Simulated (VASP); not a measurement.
Set up this calculation in VASP 6.6.1, as the native input.

* Task: relaxation of cell and atoms
* Functional: PBE
* Potentials or basis: VASP PAW PBE potentials, release 64 (Si, Ge_d)
* Cutoff: 600 eV
* k mesh: 6 × 6 × 2
* Occupations: gaussian, width 0.1 eV
* Spin: no spin polarisation
* Dipole correction: no
* Further INCAR settings: ALGO = Normal; EDIFF = 1e-07; IBRION = 2; EDIFFG = -0.04; NSW = 90; ISIF = 3

The structure of Si2Ge3 lies in POSCAR:

```
Si2Ge3
1.0
    2.7893261400      0.0000000000      0.0000000000
   -1.3946630700      2.4156272900      0.0000000000
    0.0000000000      0.0000000000     13.0966969500
Si Ge
2 3
Direct
    0.0000000000      0.0000000000      0.9000000000
    0.0000000000      0.0000000000      0.1000000000
    0.0000000000      0.0000000000      0.3000000000
    0.0000000000      0.0000000000      0.5000000000
    0.0000000000      0.0000000000      0.7000000000
```

One way to write it, as run:

INCAR

```
SYSTEM = Si2Ge3
  PREC = Accurate
  ENCUT = 600
  EDIFF = 1E-7
  ISMEAR = 0
  SIGMA = 0.1
  LREAL = .FALSE.
  LASPH = .TRUE.
  NELM = 80
  ALGO = Normal
  ISIF = 3
  LWAVE = .FALSE.
  LCHARG = .FALSE.
  GGA = PE
  IBRION = 2
  NSW = 90
  EDIFFG = -0.04
```

KPOINTS

```
Automatic mesh
0
G
  6 6 2
  0 0 0
```

Potentials or basis: VASP PAW PBE potentials, release 64 (Si, Ge_d).

The run is started by

```console
$ cat potpaw_PBE.64/Si/POTCAR potpaw_PBE.64/Ge_d/POTCAR > POTCAR
$ mpirun -np 1 vasp_std > vasp.out
```

Results of the run:

```yaml
Relaxed_volume: 18.03 Å³/atom
Relaxed_cell: a = 2.757 Å, b = 2.757 Å, c = 13.694 Å, α = 90.00°, β = 90.00°, γ = 120.00°
Space_group_after_relaxing_to_0.1_Å: P6/mmm (No. 191)
Energy_gained_by_relaxing: 36.2 meV/atom
Ionic_steps: 9
Pressure_after_relaxing: -0.1 GPa
Largest_force_after_relaxing: 0.009 eV/Å
```

Caveat: the k points lie up to 0.44 Å⁻¹ apart in the final cell; the highest band isn't always empty, so the run may have too few bands.

Run time: 10 min on 1 thread of Intel Xeon 8259CL, with other jobs on the host, peak memory 0.26 GiB.

Checking the settings:

There is a warning in the output of the VASP run above:

```
Your highest band is occupied at some k-points! Unless you are
performing a calculation for an insulator or semiconductor, without
unoccupied bands, you have included TOO FEW BANDS!! Please increase
the parameter NBANDS in file INCAR to ensure that the highest band
is unoccupied at all k-points. It is always recommended to include
a few unoccupied bands to accelerate the convergence of
molecular-dynamics runs (even for insulators or semiconductors),
since the presence of unoccupied bands improves wavefunction
prediction and helps to suppress 'band-crossings'.
```

With 30 bands the highest one wasn't always empty. A run without an empty band can't tell whether further states should be occupied, and if they should, its results are off.

So the calculation was run again with this line in the INCAR, all else as before:

```
NBANDS = 42
```

The warning no longer appears.

|  | first run | second run |
| --- | --- | --- |
| energy per atom, σ → 0 (eV) | -4.5712 | -4.5782 |
| relaxed volume per atom (Å³) | 18.03 | 18.00 |
| relaxed length of the first cell vector (Å) | 2.757 | 2.761 |
| relaxed length of the third cell vector (Å) | 13.694 | 13.629 |

With the change the energy per atom falls by 0.0070 eV. As far as this setting goes, the second run's values are the better ones. But the second run ends far from its input cell, whose plane waves it kept, so it should be relaxed again from there. The other settings and the input cell are as before, and weren't tested.

Both runs used VASP 6.6.1, the later one in a build with local bug fixes that don't change this comparison. The second took 11 min on one core of an Intel Xeon Platinum 8375C, on a shared host.
